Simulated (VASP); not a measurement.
# GW on CdTe: a test of the settings, part 2 of 2

How far does the GW correction to the gap of CdTe depend on the settings? The starting structure is a measured crystal structure from the Crystallography Open Database. Cell and atoms stay as given.

VASP 6.6.1.

Results so far: G0W0 (response cutoff 100 eV, 3×3×3 mesh) 1.34 eV; G0W0 (response cutoff 160 eV, 3×3×3 mesh) 1.32 eV; G0W0 (response cutoff 240 eV, 3×3×3 mesh) 1.32 eV.

## Step 5: GW0 with iterated eigenvalues (response cutoff 160 eV, 3×3×3 mesh)

Level of this step: evGW0 on LDA; plane waves and PAW (Te_GW, Cd_GW) (VASP).

It reads the orbitals and their derivatives (WAVECAR and WAVEDER) of a run with the empty bands, which follows a ground-state run; neither is shown.

INCAR

```
SYSTEM = CdTe
PREC = Accurate
ENCUT = 300
ISMEAR = 0
SIGMA = 0.01
LREAL = .FALSE.
GGA = CA
NBANDS = 316
ALGO = EVGW0
NELMGW = 4
ENCUTGW = 160
NOMEGA = 40
PRECFOCK = Fast
NBANDSGW = 20
LWAVE = .FALSE.
LCHARG = .FALSE.
```

POSCAR

```
CdTe
1.0
    0.0000000000      3.2400000000      3.2400000000
    3.2400000000      0.0000000000      3.2400000000
    3.2400000000      3.2400000000      0.0000000000
Te Cd
1 1
Direct
    0.7500000000      0.7500000000      0.7500000000
    0.0000000000      0.0000000000      0.0000000000
```

KPOINTS

```
Automatic mesh
0
Gamma
3 3 3
0 0 0
```

Potentials, in the order of the species: Te_GW and Cd_GW (LDA family, release 64).

On the command line:

```sh
$ mpirun -np 4 vasp_std
```

The program printed:

```text
[banner, memory and clock lines left out]
running    4 mpi-ranks, on    1 nodes
[...]
[... a notice as in an earlier step ...]

 LDA part: xc-table for (Slater(with rela. corr.)+CA(PZ))
 , standard interpolation
 found WAVECAR, reading the header
 POSCAR, INCAR and KPOINTS ok, starting setup
[...]
reading WAVECAR
 the WAVECAR file was read successfully
 initial charge from wavefunction
 available memory per node:    129.58 GB, setting MAXMEM to    132685

 The Fermi energy was updated, please check that it is located mid-gap
 values below the HOMO (VB) or above the LUMO (CB) will cause erroneous energies
 E-fermi :   3.4424

 calculate exact exchange contribution
 the WAVEDER file was read successfully
 [... a notice as in an earlier step ...]

energies w=
    0.000    0.000    0.299    0.000    0.597    0.000    0.891    0.000
    1.180    0.000    1.463    0.000    1.741    0.000    2.011    0.000
    2.276    0.000    2.536    0.000    2.791    0.000    3.042    0.000
[...]
calculate QP shifts <psi_nk| G(iteration)W_0 |psi_nk>: iteration 3
 allocating  10 responsefunctions rank=   332
 shmem allocating  40 responsefunctions rank=   332
 response function shared by NCSHMEM nodes    1
 Doing           10  frequencies on each core in blocks of           40
NQ=   1    0.0000    0.0000    0.0000,
|.........|.........|.........|.........|.........|.........|.........|.........
 performed        199000 updates of chi_q(r,r)
[... 3 lines left out ...]
 performed        563000 updates of chi_q(r,r)
 total number of BLAS operations        451.40 Gflops
NQ=   3    0.3333    0.3333    0.0000,
|.........|.........|.........|.........|.........|.........|.........|.........
 performed        939000 updates of chi_q(r,r)
 total number of BLAS operations        750.44 Gflops
NQ=   4   -0.3333    0.3333    0.0000,
|.........|.........|.........|.........|.........|.........|.........|.........
 performed       1404000 updates of chi_q(r,r)
 total number of BLAS operations       1105.78 Gflops
 resolving degeneracies of screened two electron integrals

 calculate QP shifts <psi_nk| G(iteration)W_0 |psi_nk>: iteration 4
 entering main loop
```

Wall time 1.9 min (4 MPI ranks of Intel Xeon Platinum 8259CL at 2.50GHz (Skylake/Cascade Lake), shared host); peak memory 0.99 GiB.

Parts of OUTCAR (step 5):

```text
 QP shifts <psi_nk| G(iteration)W_0 |psi_nk>: iteration 2
 k-point   1 :       0.0000    0.0000    0.0000
  band No. old QP-enery  QP-energies   sigma(KS)   T+V_ion+V_H  V^pw_x(r,r')   Z            occupation Imag(sigma)
    ...
      6      -6.7983      -7.3481     -18.1985      10.6042     -23.1345       0.6907       2.0000      -0.3003
      7       2.6719       2.5657     -12.1965      14.7261     -13.5286       0.7462       2.0000      -0.1890
      8       2.6719       2.5657     -12.1965      14.7261     -13.5286       0.7462       2.0000      -0.1890
      9       2.6719       2.5657     -12.1965      14.7261     -13.5286       0.7462       2.0000      -0.1890
     10       3.9871       4.0117      -9.8065      13.8259      -5.5079       0.7613       0.0000      -0.5238
     11       7.8283       7.8522      -9.0490      16.9089      -4.5742       0.7567       0.0000      -0.3273
     12       7.8283       7.8522      -9.0490      16.9089      -4.5742       0.7567       0.0000      -0.3273
     13       7.8283       7.8522      -9.0490      16.9089      -4.5742       0.7567       0.0000      -0.3273
    ...

 QP shifts <psi_nk| G(iteration)W_0 |psi_nk>: iteration 3
 k-point   1 :       0.0000    0.0000    0.0000
  band No. old QP-enery  QP-energies   sigma(KS)   T+V_ion+V_H  V^pw_x(r,r')   Z            occupation Imag(sigma)
    ...
      6      -7.3481      -7.5087     -18.1847      10.6042     -23.1345       0.6910       2.0000      -0.3242
      7       2.5657       2.5415     -12.1929      14.7261     -13.5286       0.7467       2.0000      -0.1900
      8       2.5657       2.5415     -12.1929      14.7261     -13.5286       0.7467       2.0000      -0.1900
      9       2.5657       2.5415     -12.1929      14.7261     -13.5286       0.7467       2.0000      -0.1900
     10       4.0117       4.0103      -9.8160      13.8259      -5.5079       0.7618       0.0000      -0.5255
     11       7.8522       7.8536      -9.0548      16.9089      -4.5742       0.7549       0.0000      -0.3281
     12       7.8522       7.8536      -9.0548      16.9089      -4.5742       0.7549       0.0000      -0.3281
     13       7.8522       7.8536      -9.0548      16.9089      -4.5742       0.7549       0.0000      -0.3281
    ...

 QP shifts <psi_nk| G(iteration)W_0 |psi_nk>: iteration 4
 k-point   1 :       0.0000    0.0000    0.0000
  band No. old QP-enery  QP-energies   sigma(KS)   T+V_ion+V_H  V^pw_x(r,r')   Z            occupation Imag(sigma)
    ...
      6      -7.5087      -7.5553     -18.1804      10.6042     -23.1345       0.6912       2.0000      -0.3312
      7       2.5415       2.5354     -12.1927      14.7261     -13.5286       0.7470       2.0000      -0.1903
      8       2.5415       2.5354     -12.1927      14.7261     -13.5286       0.7470       2.0000      -0.1903
      9       2.5415       2.5354     -12.1927      14.7261     -13.5286       0.7470       2.0000      -0.1903
     10       4.0103       4.0087      -9.8177      13.8259      -5.5079       0.7618       0.0000      -0.5261
     11       7.8536       7.8528      -9.0564      16.9089      -4.5742       0.7549       0.0000      -0.3282
     12       7.8536       7.8528      -9.0564      16.9089      -4.5742       0.7549       0.0000      -0.3282
     13       7.8536       7.8528      -9.0564      16.9089      -4.5742       0.7549       0.0000      -0.3282
    ...

[... 3 parts as in an earlier step ...]

[... 1 further part left out ...]
[key lines of the parts left out:]
E-fermi :   3.4424
```

GW0 with iterated eigenvalues (response cutoff 160 eV, 3×3×3 mesh): the quasiparticle gap on this mesh is 1.473 eV, +0.983 eV from the LDA gap on the same points, with 316 bands.

## Step 6: G0W0 (response cutoff 100 eV, 4×4×4 mesh)

It reads the orbitals and their derivatives (WAVECAR and WAVEDER) of a run with the empty bands, which follows a ground-state run; neither is shown.

Changes to INCAR since step 5:

```diff
@@ -7,6 +7,6 @@
 GGA = CA
-NBANDS = 316
+NBANDS = 156
 ALGO = EVGW0
-NELMGW = 4
-ENCUTGW = 160
+NELMGW = 1
+ENCUTGW = 100
 NOMEGA = 40
```

POSCAR is that of step 5.

KPOINTS

```
Automatic mesh
0
Gamma
4 4 4
0 0 0
```

On the command line:

```sh
$ mpirun -np 4 vasp_std
```

The program printed:

```text
[banner, memory and clock lines left out]
running    4 mpi-ranks, on    1 nodes
[...]
[... a notice as in an earlier step ...]

 LDA part: xc-table for (Slater(with rela. corr.)+CA(PZ))
 , standard interpolation
 found WAVECAR, reading the header
 POSCAR, INCAR and KPOINTS ok, starting setup
[...]
reading WAVECAR
 the WAVECAR file was read successfully
 initial charge from wavefunction
 available memory per node:    129.30 GB, setting MAXMEM to    132406

 The Fermi energy was updated, please check that it is located mid-gap
 values below the HOMO (VB) or above the LUMO (CB) will cause erroneous energies
 E-fermi :   3.4021

 calculate exact exchange contribution
 the WAVEDER file was read successfully
 [... a notice as in an earlier step ...]

energies w=
    0.000    0.000    0.274    0.000    0.547    0.000    0.816    0.000
    1.081    0.000    1.341    0.000    1.595    0.000    1.843    0.000
    2.086    0.000    2.323    0.000    2.557    0.000    2.788    0.000
[...]
total number of BLAS operations        188.00 Gflops
NQ=   4    0.2500    0.2500    0.0000,
|.........|.........|.........|.........|.........|.........|.........|.........
[... 8 lines left out ...]
 performed       2361000 updates of chi_q(r,r)
 total number of BLAS operations        452.48 Gflops
NQ=   7    0.5000    0.5000    0.0000,
|.........|.........|.........|.........|.........|.........|.........|.........
 performed       2667000 updates of chi_q(r,r)
 total number of BLAS operations        507.68 Gflops
NQ=   8   -0.2500    0.5000    0.2500,
|.........|.........|.........|.........|.........|.........|.........|.........
 performed       3048000 updates of chi_q(r,r)
 total number of BLAS operations        581.95 Gflops
 resolving degeneracies of screened two electron integrals

 calculate QP shifts <psi_nk| G(iteration)W_0 |psi_nk>: iteration 1
 entering main loop
```

Run time: 54 s. Hardware: 4 MPI ranks; peak memory 0.77 GiB; 3.5 min of CPU time.

From OUTCAR (step 6):

```text
 QP shifts <psi_nk| G(iteration)W_0 |psi_nk>: iteration 1
 for sc-GW calculations column KS-energies equals QP-energies in previous step
 and V_xc(KS)=  KS-energies - (<T + V_ion + V_H > + <T+V_H+V_ion>^1  + <V_x>^1)
 k-point   1 :       0.0000    0.0000    0.0000
  band No.  KS-energies  QP-energies   sigma(KS)   V_xc(KS)     V^pw_x(r,r')   Z            occupation Imag(sigma)
    ...
      6      -4.9054      -6.5971     -17.9845     -15.5253     -23.1266       0.6879       2.0000       0.2717
      7       3.1386       2.7912     -11.9974     -11.5283     -13.2841       0.7406       2.0000       0.1183
      8       3.1386       2.7912     -11.9974     -11.5283     -13.2841       0.7406       2.0000       0.1183
      9       3.1386       2.7912     -11.9974     -11.5283     -13.2841       0.7406       2.0000       0.1183
     10       3.6656       4.1730      -9.4736     -10.1407      -5.8410       0.7606       0.0000      -0.0236
     11       7.6317       7.9635      -8.8356      -9.2760      -4.6683       0.7533       0.0000      -0.0791
     12       7.6317       7.9635      -8.8356      -9.2760      -4.6683       0.7533       0.0000      -0.0791
     13       7.6317       7.9635      -8.8356      -9.2760      -4.6683       0.7533       0.0000      -0.0791
    ...

[... 1 part as in an earlier step ...]

[... 2 further parts left out ...]
[key lines of the parts left out:]
E-fermi :   3.4021
```

G0W0 (response cutoff 100 eV, 4×4×4 mesh): the quasiparticle gap on this mesh is 1.382 eV, +0.855 eV from the LDA gap on the same points, with 156 bands.

## Step 7: G0W0 (response cutoff 100 eV, 3×3×3 mesh, 7 empty bands)

It reads the orbitals and their derivatives (WAVECAR and WAVEDER) of a run with the empty bands, which follows a ground-state run; neither is shown.

Changes to INCAR since step 6:

```diff
@@ -7,3 +7,3 @@
 GGA = CA
-NBANDS = 156
+NBANDS = 16
 ALGO = EVGW0
@@ -13,3 +13,3 @@
 PRECFOCK = Fast
-NBANDSGW = 20
+NBANDSGW = 16
 LWAVE = .FALSE.
```

POSCAR is that of step 6.

KPOINTS

```
Automatic mesh
0
Gamma
3 3 3
0 0 0
```

On the command line:

```sh
$ mpirun -np 4 vasp_std
```

The program printed:

```text
[banner, memory and clock lines left out]
running    4 mpi-ranks, on    1 nodes
[...]
[... a notice as in an earlier step ...]

 LDA part: xc-table for (Slater(with rela. corr.)+CA(PZ))
 , standard interpolation
 found WAVECAR, reading the header
 POSCAR, INCAR and KPOINTS ok, starting setup
[...]
reading WAVECAR
 the WAVECAR file was read successfully
 initial charge from wavefunction
 available memory per node:    129.39 GB, setting MAXMEM to    132499

 The Fermi energy was updated, please check that it is located mid-gap
 values below the HOMO (VB) or above the LUMO (CB) will cause erroneous energies
 E-fermi :   3.4424

 calculate exact exchange contribution
 the WAVEDER file was read successfully
 [... a notice as in an earlier step ...]

energies w=
    0.000    0.000    0.326    0.000    0.650    0.000    0.969    0.000
    1.284    0.000    1.593    0.000    1.894    0.000    2.189    0.000
    2.478    0.000    2.760    0.000    3.038    0.000    3.311    0.000
[...]
min. memory requirement per mpi rank     78.4 MB, per node    313.6 MB

 allocating  10 responsefunctions rank=   172
 shmem allocating  40 responsefunctions rank=   172
 response function shared by NCSHMEM nodes    1
 Doing           10  frequencies on each core in blocks of           40
NQ=   1    0.0000    0.0000    0.0000,
|.........|.........|.........|.........|.........|.........|.........|.........
 performed          5000 updates of chi_q(r,r)
 total number of BLAS operations          1.25 Gflops
NQ=   2    0.3333    0.0000    0.0000,
|.........|.........|.........|.........|.........|.........|.........|.........
 performed         17000 updates of chi_q(r,r)
 total number of BLAS operations          3.51 Gflops
NQ=   3    0.3333    0.3333    0.0000,
|.........|.........|.........|.........|.........|.........|.........|.........
 performed         29000 updates of chi_q(r,r)
 total number of BLAS operations          5.88 Gflops
NQ=   4   -0.3333    0.3333    0.0000,
|.........|.........|.........|.........|.........|.........|.........|.........
 performed         45000 updates of chi_q(r,r)
 total number of BLAS operations          9.36 Gflops
 resolving degeneracies of screened two electron integrals

 calculate QP shifts <psi_nk| G(iteration)W_0 |psi_nk>: iteration 1
 entering main loop
```

Elapsed: 4.4 s, on 4 MPI ranks; peak memory 0.56 GiB; 15 s of CPU time.

Parts of OUTCAR (step 7):

```text
 QP shifts <psi_nk| G(iteration)W_0 |psi_nk>: iteration 1
 for sc-GW calculations column KS-energies equals QP-energies in previous step
 and V_xc(KS)=  KS-energies - (<T + V_ion + V_H > + <T+V_H+V_ion>^1  + <V_x>^1)
 k-point   1 :       0.0000    0.0000    0.0000
  band No.  KS-energies  QP-energies   sigma(KS)   V_xc(KS)     V^pw_x(r,r')   Z            occupation Imag(sigma)
    ...
      6      -4.9194      -6.1754     -17.3705     -15.5237     -23.1345       0.6801       2.0000       0.2505
      7       3.1971       3.8557     -10.6595     -11.5290     -13.5286       0.7574       2.0000       0.1188
      8       3.1971       3.8557     -10.6595     -11.5290     -13.5286       0.7574       2.0000       0.1188
      9       3.1971       3.8557     -10.6595     -11.5290     -13.5286       0.7574       2.0000       0.1188
     10       3.6877       5.3878      -7.9416     -10.1382      -5.5079       0.7740       0.0000      -0.0967
     11       7.6426       9.2850      -7.1422      -9.2662      -4.5742       0.7732       0.0000      -0.1443
     12       7.6426       9.2850      -7.1422      -9.2662      -4.5742       0.7732       0.0000      -0.1443
     13       7.6426       9.2850      -7.1422      -9.2662      -4.5742       0.7732       0.0000      -0.1443
    ...

[... 1 part as in an earlier step ...]

[... 2 further parts left out ...]
[key lines of the parts left out:]
E-fermi :   3.4424
```

G0W0 (response cutoff 100 eV, 3×3×3 mesh, 7 empty bands): the quasiparticle gap on this mesh is 1.532 eV, +1.042 eV from the LDA gap on the same points, with 16 bands.

## Step 8: The runs compared

```tsv
run	LDA gap on the mesh (eV)	GW gap (eV)	correction (eV)	bands
G0W0 (response cutoff 100 eV, 3×3×3 mesh)	0.491	1.337	0.846	156
G0W0 (response cutoff 160 eV, 3×3×3 mesh)	0.491	1.315	0.825	316
G0W0 (response cutoff 240 eV, 3×3×3 mesh)	0.491	1.324	0.833	576
GW0 with iterated eigenvalues (response cutoff 160 eV, 3×3×3 mesh)	0.491	1.473	0.983	316
G0W0 (response cutoff 100 eV, 4×4×4 mesh)	0.527	1.382	0.855	156
G0W0 (response cutoff 100 eV, 3×3×3 mesh, 7 empty bands)	0.491	1.532	1.042	16
```

## Step 9: Results

- gap, G0W0 (response cutoff 100 eV, 3×3×3 mesh): 1.337 eV
- gap, G0W0 (response cutoff 160 eV, 3×3×3 mesh): 1.315 eV
- gap, G0W0 (response cutoff 240 eV, 3×3×3 mesh): 1.324 eV
- gap, GW0 with iterated eigenvalues (response cutoff 160 eV, 3×3×3 mesh): 1.473 eV
- gap, G0W0 (response cutoff 100 eV, 4×4×4 mesh): 1.382 eV
- gap, G0W0 (response cutoff 100 eV, 3×3×3 mesh, 7 empty bands): 1.532 eV

In words: The correction to the LDA gap of CdTe is +0.846 eV at a response cutoff of 100 eV, +0.825 eV at a response cutoff of 160 eV, +0.833 eV at a response cutoff of 240 eV. The number of bands rises with the cutoff. On a 4×4×4 mesh in place of 3×3×3 the correction is +0.855 eV against +0.846 eV. Iterating the eigenvalues in G raises the gap by +0.158 eV. With 7 empty bands alone, a slip made on purpose, the correction is +1.042 eV against +0.846 eV. Errors of the two band edges can cancel in a gap, so a value close to the better runs would prove nothing. VASP warns in its log that the frequency grid doesn't suit these quasiparticle energies and asks for more k-points, so these gaps are no firm results. Spin-orbit coupling is left out, which with elements this heavy can change the gap by tenths of an eV or more. The LDA gap along the bands, from another run on this structure, is 0.547 eV. On the 3×3×3 mesh it is 0.491 eV, lower, since the two runs differ in mesh, cutoff and data sets. On the 4×4×4 mesh it is 0.527 eV, lower, since the two runs differ in mesh, cutoff and data sets. Further runs on this material are not shown.

## A fault in the set-up: too few frequencies

The main run discussed here is from an earlier part, so its input isn't shown above.

The log of the run of G0W0 on LDA for CdTe with 576 bands and a gap of 1.324 eV holds a warning that should have been acted on:

```text
 -----------------------------------------------------------------------------
|                                                                             |
|           W    W    AA    RRRRR   N    N  II  N    N   GGGG   !!!           |
|           W    W   A  A   R    R  NN   N  II  NN   N  G    G  !!!           |
|           W    W  A    A  R    R  N N  N  II  N N  N  G       !!!           |
|           W WW W  AAAAAA  RRRRR   N  N N  II  N  N N  G  GGG   !            |
|           WW  WW  A    A  R   R   N   NN  II  N   NN  G    G                |
|           W    W  A    A  R    R  N    N  II  N    N   GGGG   !!!           |
|                                                                             |
|     Automatic setting of frequency mesh for GW failed. Frequency mesh       |
|     properly not suitable for determining QP energies. Consider             |
|     increasing number of kpoints.                                           |
|                                                                             |
 -----------------------------------------------------------------------------
```

The input set NOMEGA = 40 and nothing else about the grid, which reaches 268 eV with a spacing of 0.84 eV near 10 eV. Its first step, 0.32 eV, is too large beside a starting gap of 0.49 eV. The warning suggests more k points, but the grid itself can be refined on the same mesh. A coarse grid also brings a wide broadening, because the default CSHIFT goes as OMEGAMAX/NOMEGA, and that shifts the quasiparticle levels.

The cure is more frequencies, with the end of the grid's dense part (OMEGAMAX) set by hand. CSHIFT is fixed as well, or the broadening would change with every grid. After a fresh ground state and empty bands, the GW step runs with these changes:

```diff
-NOMEGA = 40
+NOMEGA = 384
+MAXMEM = 1400
+OMEGAMAX = 30
+CSHIFT = 0.2
```

MAXMEM only caps each rank's memory. Started by `mpirun -np 16 vasp_std`, it gives these band edges in OUTCAR:

```text
 k-point   1 :       0.0000    0.0000    0.0000
  band No.  KS-energies  QP-energies   sigma(KS)   V_xc(KS)     V^pw_x(r,r')   Z            occupation Imag(sigma)
    ...
      9       3.1971       2.6852     -12.2236     -11.5290     -13.5286       0.7370       2.0000       0.0315
     10       3.6877       3.9366      -9.8069     -10.1382      -5.5079       0.7512       0.0000      -0.1317
```

One finer run alone wouldn't show convergence, so it is part of a series:

| run | NOMEGA | OMEGAMAX (eV) | CSHIFT (eV) | spacing near 10 eV (eV) | grid warning | gap (eV) | wall time |
| --- | --- | --- | --- | --- | --- | --- | --- |
| first run | 40 | default | default | 0.84 | yes | 1.324 | 86 s |
| the same again | 40 | default | default | 0.84 | yes | 1.324 | 63 s |
| test | 192 | 30 | 0.4 | 0.18 | no | 1.278 | 1.9 min |
| test | 192 | 30 | 0.2 | 0.18 | no | 1.241 | 1.9 min |
| rerun | 384 | 30 | 0.2 | 0.15 | no | 1.251 | 3.1 min |

Doubling the grid from 192 to 384 points moves the gap by 11 meV, and the warning is gone. By the logs the larger grid is hardly any finer near 10 eV, so it doesn't test the spacing there. Halving the broadening from 0.4 to 0.2 eV moves it by 37 meV. Apart from that spacing, the frequency integration is now good to about 0.04 eV. Differences are taken before rounding. The first run was on 4 MPI ranks of Intel Xeon Platinum 8259CL at 2.50GHz (Skylake/Cascade Lake), shared host. The new runs used another build of VASP 6.6.1, on 16 MPI ranks of AMD EPYC (Zen 4) in a virtual machine, shared host.

Each of these GW runs was repeated in this way:

| run | first gap (eV) | rerun (eV) | change (eV) | NOMEGA | last doubling (eV) | wall time, on various hosts |
| --- | --- | --- | --- | --- | --- | --- |
| G0W0 on LDA, 16 bands, ENCUTGW 100 eV, 3×3×3 mesh (step 7) | 1.532 | 1.471 | -0.062 | 40 → 384 | +0.001 | 4.4 s (4 ranks) → 18 s (4 ranks) |
| G0W0 on LDA, 156 bands, ENCUTGW 100 eV, 3×3×3 mesh | 1.337 | 1.282 | -0.054 | 40 → 384 | -0.006 | 14 s (4 ranks) → 30 s (4 ranks) |
| G0W0 on LDA, 316 bands, ENCUTGW 160 eV, 3×3×3 mesh | 1.315 | 1.252 | -0.063 | 40 → 384 | -0.002 | 31 s (4 ranks) → 95 s (4 ranks) |
| evGW0 on LDA, 316 bands, ENCUTGW 160 eV, 3×3×3 mesh (step 5) | 1.473 | 1.410 | -0.063 | 40 → 384 | +0.003 | 1.9 min (4 ranks) → 5.9 min (4 ranks) |
| G0W0 on LDA, 576 bands, ENCUTGW 240 eV, 3×3×3 mesh | 1.324 | 1.251 | -0.073 | 40 → 384 | +0.011 | 86 s (4 ranks) → 3.1 min (16 ranks) |
| G0W0 on LDA, 156 bands, ENCUTGW 100 eV, 4×4×4 mesh (step 6) | 1.382 | 1.326 | -0.056 | 40 → 384 | -0.004 | 54 s (4 ranks) → 52 s (6 ranks) |

The coarse grids put every gap too high, by 0.05 to 0.07 eV. The reruns' values replace them. Differences between these gaps change by up to 0.018 eV. Any other number above that rests on the quasiparticle levels is still that of the coarse grid. Convergence in the bands, the response cutoff and the k mesh is a separate matter, which this test doesn't settle.

[Lines on the potential files, build, host, timing and source positions are cut from VASP's logs without a mark.]

[Logs are printed without paths, hosts, clocks, repeated set-up lines and the standing remarks that a program may print on its own settings, such as how far it seeks lower states.]

[Hosts, paths, dates, database ids (printed as entryN), source tags and the programs' standing remarks are cut or masked in the printed files.]
